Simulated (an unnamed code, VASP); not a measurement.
# Cross-check of WS2 between VASP and the unnamed code, part 2 of 3

Wanted: the spread between two codes on one cell, functional and k mesh. The cell is taken from a series of runs on this material, whose earlier steps may have relaxed, scaled, displaced or heated it; both programs get it as it stands.

VASP 6.6.1 and the unnamed code.

So far: Set-up; the unnamed code: zone-centre phonons, PBEsol, pair 1.

## 3. VASP: zone-centre phonons, PBEsol, pair 1

Level of this step: PBEsol, no spin polarisation; plane waves and PAW (W, S) (VASP).

The same cell, functional, mesh and smearing now go to VASP, with its own data sets.

Lines of VASP's logs that name or quote its potential files are left out.

Contents of INCAR:

```
SYSTEM = WS2
PREC = Accurate
ENCUT = 600
EDIFF = 1E-08
NELM = 120
ISMEAR = 1
SIGMA = 0.2
LREAL = .FALSE.
ALGO = Normal
GGA = PS
NBANDS = 15
LASPH = .TRUE.
LORBIT = 11
LWAVE = .FALSE.
LCHARG = .FALSE.
ISIF = 2
LDIPOL = .TRUE.
IDIPOL = 3
DIPOL = 0.5 0.5 0.339
LVHAR = .TRUE.
IBRION = 8
GGA_COMPAT = .FALSE.
NELMDL = -8
KPAR = 2
```

Contents of POSCAR:

```
WS2
1.0
    3.2701149718      0.0000000000      0.0000000000
   -1.6350574859      2.7230794605      0.0000000000
    0.0000000000      0.0000000000     29.5040000000
W S
1 2
Direct
    0.0000000000      0.0000000000      0.3389370933
    0.3381159644      0.6762319287      0.3916432623
    0.6618840356      0.3237680713      0.2862309243
```

Contents of KPOINTS:

```
Automatic mesh
0
Gamma
15 15 1
0 0 0
```

The projector-augmented-wave data sets are W and S (PBE family, release 64).

Run with:

```sh
$ mpirun -np 2 vasp_std
```

Numbers of over 12 decimals in the logs are rounded to 6 here.

Log:

```text
[banner, memory and clock lines left out]
running    2 mpi-ranks, on    1 nodes
 distrk:  each k-point on    1 cores,    2 groups
 distr:  one band on    1 cores,    1 groups

 POSCAR found type information on POSCAR W S
 POSCAR found :  2 types and       3 ions
|                                                                             |
|               ----> ADVICE to this user running VASP <----                  |
|                                                                             |
|     You enforced a specific xc type in the INCAR file but a different       |
|     [... a line on the potential file left out ...]
|     I HOPE YOU KNOW WHAT YOU ARE DOING!                                     |
|                                                                             |

 LDA part: xc-table for (Slater+PW92), standard interpolation
 POSCAR, INCAR and KPOINTS ok, starting setup
 FFT: planning ... GRIDC
 FFT: planning ... GRID_SOFT
 FFT: planning ... GRID
 WAVECAR not read
 entering main loop
       N       E                     dE             d eps       ncg     rms          rms(c)
DAV:   1     0.145734452120E+03    0.14573E+03   -0.61375E+03  1920   0.949E+02
DAV:   2    -0.599132498700E+01   -0.15173E+03   -0.14076E+03  3381   0.166E+02
DAV:   3    -0.253991111432E+02   -0.19408E+02   -0.19134E+02  2739   0.749E+01
DAV:   4    -0.258433651942E+02   -0.44425E+00   -0.44177E+00  2573   0.140E+01
DAV:   5    -0.258545377803E+02   -0.11173E-01   -0.11150E-01  2793   0.212E+00
DAV:   6    -0.258549222590E+02   -0.38448E-03   -0.38433E-03  2642   0.396E-01
DAV:   7    -0.258549384288E+02   -0.16170E-04   -0.16169E-04  2868   0.750E-02
DAV:   8    -0.258549390663E+02   -0.63749E-06   -0.63750E-06  2665   0.149E-02    0.268E+01
DAV:   9    -0.246199821973E+02    0.12350E+01   -0.39333E+00  2936   0.142E+01    0.119E+01
DAV:  10    -0.245102388749E+02    0.10974E+00   -0.18409E+00  2449   0.104E+01    0.647E+00
DAV:  11    -0.243511921425E+02    0.15905E+00   -0.28326E-01  2414   0.456E+00    0.978E-01
DAV:  12    -0.243512868623E+02   -0.94720E-04   -0.50112E-02  2713   0.149E+00    0.408E-01
DAV:  13    -0.243493603791E+02    0.19265E-02   -0.71967E-03  2580   0.639E-01    0.202E-01
DAV:  14    -0.243492756578E+02    0.84721E-04   -0.80027E-04  2571   0.223E-01    0.726E-02
[...]
DAV:  24    -0.243494799807E+02   -0.46243E-05   -0.16679E-07  2457   0.110E-03    0.439E-04
DAV:  25    -0.243494810566E+02   -0.10759E-05   -0.10349E-08  2297   0.400E-04    0.160E-04
DAV:  26    -0.243494820930E+02   -0.10364E-05   -0.19254E-08  1987   0.461E-04    0.181E-04
DAV:  27    -0.243494823498E+02   -0.25677E-06   -0.27670E-09  2152   0.253E-04    0.101E-04
DAV:  28    -0.243494824067E+02   -0.56986E-07    0.37291E-10  2052   0.132E-04    0.971E-05
DAV:  29    -0.243494824228E+02   -0.16066E-07    0.76581E-10  1877   0.471E-05    0.498E-05
DAV:  30    -0.243494824408E+02   -0.17978E-07    0.72886E-10  1646   0.549E-05    0.229E-05
DAV:  31    -0.243494824443E+02   -0.35138E-08    0.82041E-10  1744   0.326E-05
   1 F= -.24349482E+02 E0= -.24349840E+02  d E =0.107137E-02
 Linear response reoptimize wavefunctions to high precision
DAV:   1    -0.243494824446E+02   -0.28990E-09    0.84323E-10  1793   0.131E-05
DAV:   2    -0.243494824446E+02    0.26375E-10    0.85159E-10  1758   0.565E-06
 Linear response DOF=           6
 Linear response progress:
  Degree of freedom:   1/  6
       N       E                     dE             d eps       ncg     rms          rms(c)
RMM:   1    -0.112346722488E+00   -0.11235E+00   -0.98344E-02  3659   0.180E+00
RMM:   2    -0.109245239413E+00    0.31015E-02   -0.29831E-03  3099   0.380E-01    0.134E-01
RMM:   3    -0.108941706473E+00    0.30353E-03   -0.29163E-04  3134   0.901E-02    0.762E-02
RMM:   4    -0.108895593974E+00    0.46112E-04   -0.26059E-04  3088   0.960E-02    0.106E-02
RMM:   5    -0.108910763452E+00   -0.15169E-04   -0.81294E-06  3401   0.155E-02    0.324E-03
RMM:   6    -0.108918809600E+00   -0.80461E-05   -0.13525E-06  3341   0.332E-03    0.104E-03
RMM:   7    -0.108920115574E+00   -0.13060E-05   -0.42365E-07  3414   0.115E-03    0.422E-04
RMM:   8    -0.108920124636E+00   -0.90620E-08   -0.14069E-07  3433   0.708E-04    0.108E-04
RMM:   9    -0.108919946002E+00    0.17863E-06   -0.13676E-07  3407   0.227E-04    0.551E-05
RMM:  10    -0.108919793307E+00    0.15269E-06   -0.39586E-08  3465   0.850E-05    0.141E-05
RMM:  11    -0.108919798696E+00   -0.53883E-08   -0.48364E-08  3556   0.320E-05    0.559E-06
 first order change of Fermi-energy  -0.13450E-01
 force on displaced ion       1 direction 1 :  -7.707   0.000   0.000
 Linear response progress:
  Degree of freedom:   2/  6
       N       E                     dE             d eps       ncg     rms          rms(c)
RMM:   1    -0.112706296643E+00   -0.11271E+00   -0.98678E-02  3621   0.181E+00
RMM:   2    -0.109550160814E+00    0.31561E-02   -0.34824E-03  3091   0.381E-01    0.135E-01
RMM:   3    -0.109099227362E+00    0.45093E-03   -0.31323E-04  3128   0.950E-02    0.767E-02
RMM:   4    -0.108982106117E+00    0.11712E-03   -0.28900E-04  3130   0.102E-01    0.114E-02
RMM:   5    -0.108996953475E+00   -0.14847E-04   -0.63027E-06  3474   0.156E-02    0.670E-03
RMM:   6    -0.109010983076E+00   -0.14030E-04   -0.97970E-07  3297   0.549E-03    0.105E-03
[...]
RMM:   9    -0.147205726658E+00   -0.10605E-04   -0.57759E-07  3340   0.265E-03    0.166E-03
RMM:  10    -0.147216941682E+00   -0.11215E-04   -0.56707E-07  3443   0.238E-03    0.688E-04
RMM:  11    -0.147232268457E+00   -0.15327E-04   -0.69389E-07  3544   0.244E-03    0.454E-04
RMM:  12    -0.147234290866E+00   -0.20224E-05   -0.28676E-07  3683   0.145E-03    0.346E-04
RMM:  13    -0.147236519161E+00   -0.22283E-05   -0.20082E-07  3690   0.137E-03    0.175E-04
RMM:  14    -0.147234200847E+00    0.23183E-05    0.28695E-07  3782   0.788E-04    0.200E-04
[...]
RMM:  18    -0.147230531601E+00    0.72958E-06    0.26470E-08  3698   0.965E-05    0.921E-06
RMM:  19    -0.147230503895E+00    0.27707E-07    0.61379E-08  3613   0.409E-05    0.668E-06
RMM:  20    -0.147230472070E+00    0.31824E-07   -0.85459E-09  3529   0.363E-05    0.275E-06
RMM:  21    -0.147230500418E+00   -0.28347E-07   -0.78126E-09  3244   0.256E-05    0.190E-06
RMM:  22    -0.147230579357E+00   -0.78939E-07   -0.47646E-09  3157   0.244E-05    0.154E-06
RMM:  23    -0.147230610691E+00   -0.31334E-07    0.16256E-09  3001   0.223E-05    0.126E-06
RMM:  24    -0.147230683923E+00   -0.73232E-07    0.14287E-09  3127   0.229E-05    0.640E-07
RMM:  25    -0.147230691968E+00   -0.80447E-08    0.21739E-09  2526   0.215E-05    0.304E-07
 first order change of Fermi-energy   0.14346E+00
 force on displaced ion       1 direction 3 :   0.000  -1.060 -21.461
 Linear response progress:
  Degree of freedom:   4/  6
       N       E                     dE             d eps       ncg     rms          rms(c)
RMM:   1    -0.948169689248E-01   -0.94817E-01    0.10296E-02  8149   0.209E+00
RMM:   2    -0.942068536674E-01    0.61012E-03   -0.24345E-03  5544   0.387E-01    0.132E-01
RMM:   3    -0.944631955358E-01   -0.25634E-03   -0.18938E-04  5512   0.783E-02    0.737E-02
RMM:   4    -0.947926424589E-01   -0.32945E-03   -0.11179E-04  5701   0.545E-02    0.143E-02
RMM:   5    -0.947287633282E-01    0.63879E-04   -0.57467E-06  6033   0.136E-02    0.494E-03
RMM:   6    -0.947122983993E-01    0.16465E-04   -0.29889E-07  6132   0.347E-03    0.286E-03
RMM:   7    -0.947211266384E-01   -0.88282E-05   -0.57458E-08  6052   0.132E-03    0.966E-04
RMM:   8    -0.947225334041E-01   -0.14068E-05    0.34150E-08  6162   0.523E-04    0.307E-04
RMM:   9    -0.947220534556E-01    0.47995E-06    0.23776E-08  6357   0.128E-04    0.185E-04
RMM:  10    -0.947215782163E-01    0.47524E-06    0.14090E-08  6049   0.865E-05    0.267E-05
RMM:  11    -0.947215473905E-01    0.30826E-07   -0.24527E-08  6529   0.365E-05    0.602E-06
RMM:  12    -0.947215208612E-01    0.26529E-07    0.17179E-08  6191   0.252E-05    0.328E-06
RMM:  13    -0.947215000407E-01    0.20821E-07    0.24316E-08  6323   0.219E-05    0.165E-06
RMM:  14    -0.947214970822E-01    0.29585E-08    0.17277E-08  5362   0.204E-05    0.846E-07
 first order change of Fermi-energy   0.71494E-02
 force on displaced ion       2 direction 1 :  -6.299   0.018  -0.016
 Linear response progress:
  Degree of freedom:   5/  6
       N       E                     dE             d eps       ncg     rms          rms(c)
RMM:   1    -0.937798318231E-01   -0.93780E-01    0.24603E-03  4584   0.208E+00
RMM:   2    -0.926905755267E-01    0.10893E-02   -0.24624E-03  3142   0.385E-01    0.126E-01
RMM:   3    -0.929444116121E-01   -0.25384E-03   -0.17595E-04  3130   0.750E-02    0.715E-02
RMM:   4    -0.932580665608E-01   -0.31365E-03   -0.92416E-05  3232   0.500E-02    0.144E-02
RMM:   5    -0.932297917229E-01    0.28275E-04   -0.56313E-06  3429   0.136E-02    0.853E-03
RMM:   6    -0.931846288289E-01    0.45163E-04   -0.23915E-06  3291   0.734E-03    0.247E-03
RMM:   7    -0.931853193843E-01   -0.69056E-06   -0.91391E-08  3502   0.141E-03    0.177E-03
RMM:   8    -0.931961677423E-01   -0.10848E-04   -0.10972E-07  3185   0.133E-03    0.583E-04
RMM:   9    -0.931961922001E-01   -0.24458E-07   -0.27883E-08  3479   0.389E-04    0.235E-04
RMM:  10    -0.931960257541E-01    0.16645E-06   -0.20392E-08  3585   0.928E-05    0.192E-04
RMM:  11    -0.931950201215E-01    0.10056E-05    0.28781E-08  3383   0.137E-04    0.528E-05
RMM:  12    -0.931950260475E-01   -0.59259E-08   -0.20589E-08  3616   0.634E-05    0.175E-05
 first order change of Fermi-energy  -0.31556E-01
 force on displaced ion       2 direction 2 :  -0.000  -7.054  -0.300
 Linear response progress:
  Degree of freedom:   6/  6
       N       E                     dE             d eps       ncg     rms          rms(c)
RMM:   1    -0.204257828081E+00   -0.20426E+00   -0.23872E-01  5563   0.251E+00
RMM:   2    -0.152326152447E+00    0.51932E-01   -0.20745E-02  3325   0.834E-01    0.389E-01
RMM:   3    -0.147407594308E+00    0.49186E-02   -0.16091E-02  3464   0.460E-01    0.286E-01
[... 13 lines left out ...]
RMM:  17    -0.147074038124E+00    0.76955E-06   -0.60111E-08  3592   0.106E-04    0.998E-06
RMM:  18    -0.147073631903E+00    0.40622E-06    0.17623E-07  3581   0.643E-05    0.987E-06
RMM:  19    -0.147073512496E+00    0.11941E-06   -0.59528E-08  3483   0.502E-05    0.406E-06
RMM:  20    -0.147073511444E+00    0.10523E-08   -0.17588E-08  3293   0.362E-05    0.169E-06
 first order change of Fermi-energy  -0.22495E+00
 force on displaced ion       2 direction 3 :   0.000  -0.311 -16.564
 Linear response finished
```

Hardware: 2 MPI ranks of Intel Xeon Platinum 8488C (Sapphire Rapids), shared host.

OUTCAR, selected parts (step 3):

```text
ion  position               nearest neighbor table
   1  0.000  0.000  0.339-   3 2.41   2 2.41   3 2.42   2 2.42   3 2.42   2 2.42
   2  0.338  0.676  0.392-   1 2.41   1 2.42   1 2.42
   3  0.662  0.324  0.286-   1 2.41   1 2.42   1 2.42

  LATTYP: Found a base centered orthorhombic cell.
 ALAT       =     3.2701149718
 B/A-ratio  =     1.6654334688
 C/A-ratio  =     9.0223127488

 Subroutine GETGRP returns: Found  4 space group operations
 (whereof  2 operations were pure point group operations)

The static configuration has the point symmetry C_1h.
 The point group associated with its full space group is C_2h.

 Found     64 irreducible k-points:

   k-points           NKPTS =     64   k-points in BZ     NKDIM =     64   number of bands    NBANDS=     15

   dimension x,y,z NGX =    28 NGY =   28 NGZ =  240
   dimension x,y,z NGXF=    56 NGYF=   56 NGZF=  480

   ENCUT  =  600.0 eV  44.10 Ry    6.64 a.u.   6.53  6.34 58.93*2*pi/ulx,y,z

   NELECT =      18.0000    total number of electrons

 k-points in reciprocal lattice and weights: Automatic mesh
   0.00000000  0.00000000  0.00000000       0.004
   0.06666667  0.00000000  0.00000000       0.018
   0.13333333  0.00000000  0.00000000       0.018
   0.20000000  0.00000000  0.00000000       0.018
   0.26666667  0.00000000  0.00000000       0.018
   0.33333333 -0.00000000  0.00000000       0.018
   0.40000000 -0.00000000  0.00000000       0.018
   0.46666667  0.00000000  0.00000000       0.018
   0.00000000  0.06666667  0.00000000       0.009
[...]
0.00000000  0.46666667  0.00000000       0.009
   0.06666667  0.46666667  0.00000000       0.009

 dipolmoment           0.000000      0.000000      0.000000 electrons x Angstroem

 average (electrostatic) potential at core
       1 -48.9043       2 -94.8432       3 -94.8432

  Total       -2.2658425      0.0240349     -0.0769529      0.0000000     -0.0083121      0.0000000
  in kB      -13.8177098      0.1465713     -0.4692792      0.0000000     -0.0506893      0.0000000
  external PRESSURE =      -4.7134726 kB  Pullay stress =       0.0000000 kB

  energy-cutoff  :      600.00
  volume of cell :      262.73
      direct lattice vectors                 reciprocal lattice vectors
     3.270114972  0.000000000  0.000000000     0.305799646  0.183615648  0.000000000
    -1.635057486  2.723079461  0.000000000     0.000000000  0.367231296  0.000000000
     0.000000000  0.000000000 29.504000000     0.000000000  0.000000000  0.033893709

 POSITION                                       TOTAL-FORCE (eV/Angst)
 -----------------------------------------------------------------------------------
      0.00000      0.00000     10.00000         0.000000      0.000000      0.000000
      0.00000      1.84143     11.55504        -0.000000     -0.002666     -0.022171
      1.63506      0.88165      8.44496         0.000000      0.002666      0.022171
 -----------------------------------------------------------------------------------
    total drift:                               -0.000000      0.000000      0.000016

 Eigenvectors and eigenvalues of the dynamical matrix
 ----------------------------------------------------

   1 f  =   12.527555 THz    78.712947 2PiTHz  417.874240 cm-1    51.809779 meV
             X         Y         Z           dx          dy          dz
      0.000000  0.000000 10.000000    -0.000000   -0.024902   -0.433195
      0.000000  1.841433 11.555043    -0.000000    0.029312    0.636397
      1.635057  0.881646  8.444957     0.000000    0.029312    0.636397

   2 f  =   11.201762 THz    70.382749 2PiTHz  373.650576 cm-1    46.326746 meV
             X         Y         Z           dx          dy          dz
      0.000000  0.000000 10.000000    -0.000000    0.000000   -0.000000
      0.000000  1.841433 11.555043    -0.000000    0.011812    0.707008
      1.635057  0.881646  8.444957     0.000000   -0.011812   -0.707008

   3 f  =    8.296893 THz    52.130914 2PiTHz  276.754547 cm-1    34.313175 meV
             X         Y         Z           dx          dy          dz
      0.000000  0.000000 10.000000     0.000000    0.000000   -0.000000
      0.000000  1.841433 11.555043     0.000000    0.707008   -0.011812
      1.635057  0.881646  8.444957    -0.000000   -0.707008    0.011812

   4 f  =    8.168414 THz    51.323659 2PiTHz  272.468961 cm-1    33.781831 meV
             X         Y         Z           dx          dy          dz
      0.000000  0.000000 10.000000    -0.000000    0.000000   -0.000000
      0.000000  1.841433 11.555043     0.707107   -0.000000   -0.000000
      1.635057  0.881646  8.444957    -0.707107    0.000000   -0.000000

   5 f  =    7.204642 THz    45.268098 2PiTHz  240.320977 cm-1    29.795990 meV
             X         Y         Z           dx          dy          dz
      0.000000  0.000000 10.000000     0.000000    0.507538   -0.012004
      0.000000  1.841433 11.555043    -0.000000   -0.608263    0.033860
      1.635057  0.881646  8.444957     0.000000   -0.608263    0.033860

   6 f  =    6.288659 THz    39.512811 2PiTHz  209.767091 cm-1    26.007793 meV
             X         Y         Z           dx          dy          dz
      0.000000  0.000000 10.000000    -0.508992    0.000000    0.000000
      0.000000  1.841433 11.555043     0.608657   -0.000000   -0.000000
      1.635057  0.881646  8.444957     0.608657   -0.000000    0.000000

   7 f/i=    0.002771 THz     0.017414 2PiTHz    0.092446 cm-1     0.011462 meV
             X         Y         Z           dx          dy          dz
      0.000000  0.000000 10.000000    -0.000000   -0.861223   -0.003888
      0.000000  1.841433 11.555043    -0.000000   -0.359357   -0.001621
      1.635057  0.881646  8.444957    -0.000000   -0.359357   -0.001621

   8 f/i=    0.003282 THz     0.020619 2PiTHz    0.109460 cm-1     0.013571 meV
             X         Y         Z           dx          dy          dz
      0.000000  0.000000 10.000000     0.860771   -0.000000   -0.000000
      0.000000  1.841433 11.555043     0.359912   -0.000000   -0.000000
      1.635057  0.881646  8.444957     0.359912   -0.000000   -0.000000

   9 f/i=    1.069739 THz     6.721368 2PiTHz   35.682652 cm-1     4.424083 meV
             X         Y         Z           dx          dy          dz
      0.000000  0.000000 10.000000     0.000000    0.008925   -0.901212
      0.000000  1.841433 11.555043     0.000000   -0.004438   -0.306348
      1.635057  0.881646  8.444957     0.000000   -0.004438   -0.306348

 ELASTIC MODULI CONTR FROM IONIC RELAXATION (kBar)
 Direction    XX          YY          ZZ          XY          YZ          ZX
 --------------------------------------------------------------------------------
 XX        -200.3102   -112.5836   -276.9566      0.0000    102.1702     -0.0000
 YY        -112.5836   -215.9147   -276.8946      0.0000   -125.7367     -0.0000
 ZZ        -276.9566   -276.8946   -479.2194      0.0000     -4.2111     -0.0000
 XY           0.0000      0.0000      0.0000    -53.5298      0.0000    111.0096
 YZ         102.1702   -125.7367     -4.2111      0.0000   -271.9014     -0.0000
 ZX          -0.0000     -0.0000     -0.0000    111.0096     -0.0000   -230.2108
 --------------------------------------------------------------------------------

 vacuum level on the upper side and lower side of the slab         2.323         2.323
```

This run has no spin polarisation, so a moment on W, if there is one, isn't seen. Energies printed during the response cycles are not total energies of the cell. The PAW data sets were made with PBE, which is usual practice but a small mismatch for other functionals. The data set W keeps the semicore shell frozen, which is cheaper and a little less accurate.

## 4. Side by side

Known differences besides the potentials themselves: the unnamed code cuts the interaction across the vacuum, VASP repeats the sheet with a dipole correction (LDIPOL); the data sets hold 26 valence electrons in the unnamed code (on its PAW soft_1 files) and 18 in VASP; the cutoff is 420 eV in the unnamed code and 600 eV in VASP; the unnamed code makes its cores anew for this functional, VASP keeps those of its PBE data sets. Total energies have different zeros and are not compared.

Compared:

```tsv
quantity	unnamed code	VASP	difference
frequency 9 of the sorted lists (cm⁻¹)	379.8	417.9	-38.1
```

That frequency is where the two lists differ most. Here are all the zone-centre modes by rising frequency (cm⁻¹; imaginary ones negative). Three are rigid translations and should lie at zero:

```tsv
program	modes
unnamed code	0.0, 0.0, 0.0, 207.6, 239.0, 270.5, 275.1, 368.8, 379.8
VASP	-35.7, -0.1, -0.1, 209.8, 240.3, 272.5, 276.8, 373.7, 417.9
```

Not compared: the zone-centre modes one by one (VASP has an acoustic mode far from zero). Where the cell holds vacuum, a pressure given here is an average over it and none of the material.

## Correction: the dipole correction in a response run

The input of VASP's phonon run in step 3 combines linear response (IBRION = 8) with the dipole correction (LDIPOL). VASP doesn't warn of that, but in this version the combination can spoil the modes that move atoms along the normal. The modes show it: a free slab can be moved in any direction at no cost, so three of them must be zero, yet only two lie within 10 cm⁻¹ of zero.

The rerun leaves the dipole correction out. Changes to INCAR:

```diff
-LDIPOL = .TRUE.
-IDIPOL = 3
-DIPOL = 0.5 0.5 0.339
-LVHAR = .TRUE.
-KPAR = 2
+KPAR = 8
```

KPAR shares the k points among the ranks. Before and after:

| run | LDIPOL |
| --- | --- |
| first run | on |
| rerun | off |
| finite displacements | on |

The modes in cm⁻¹, with imaginary ones negative and each column sorted, so that a row need not be the same vibration throughout:

| no. | first run | rerun | finite displacements | unnamed code, unchanged |
| --- | --- | --- | --- | --- |
| 1 | -35.7 | -0.2 | -0.1 | 0.0 |
| 2 | -0.1 | -0.1 | -0.1 | 0.0 |
| 3 | -0.1 | -0.1 | 0.0 | 0.0 |
| 4 | 209.8 | 209.8 | 208.5 | 207.6 |
| 5 | 240.3 | 240.1 | 239.1 | 239.0 |
| 6 | 272.5 | 272.5 | 272.3 | 270.5 |
| 7 | 276.8 | 276.8 | 276.9 | 275.1 |
| 8 | 373.7 | 373.2 | 373.2 | 368.8 |
| 9 | 417.9 | 381.8 | 381.6 | 379.8 |

Finite displacements (IBRION = 6) are an independent check, and do work with the dipole correction. Row by row, the rerun and that check differ by at most 1.3 cm⁻¹. The first run was on 2 MPI ranks of Intel Xeon Platinum 8488C (Sapphire Rapids), shared host. The new runs used another build of VASP 6.6.1, on 8 MPI ranks of AMD EPYC (Zen 3) in a virtual machine, shared host.

Row by row, the first run and the rerun differ most at no. 1 (-35.7 against -0.2 cm⁻¹) and no. 9 (417.9 against 381.8 cm⁻¹). Row by row, the rerun and the unnamed code differ by at most 4.5 cm⁻¹. These values supersede the first ones. Other numbers and conclusions above still rest on the first settings, and may be off too.

(Part 2 of 3 ends here.)

[Lines on the potential files, build, host, timing and source positions are cut from VASP's logs without a mark.]

[Logs are printed without paths, hosts, clocks, repeated set-up lines and the standing remarks that a program may print on its own settings, such as how far it seeks lower states.]

[Hosts, paths, dates, database ids (printed as entryN), source tags and the programs' standing remarks are cut or masked in the printed files.]

[VASP runs that did not converge can be left out without a line of their own.]
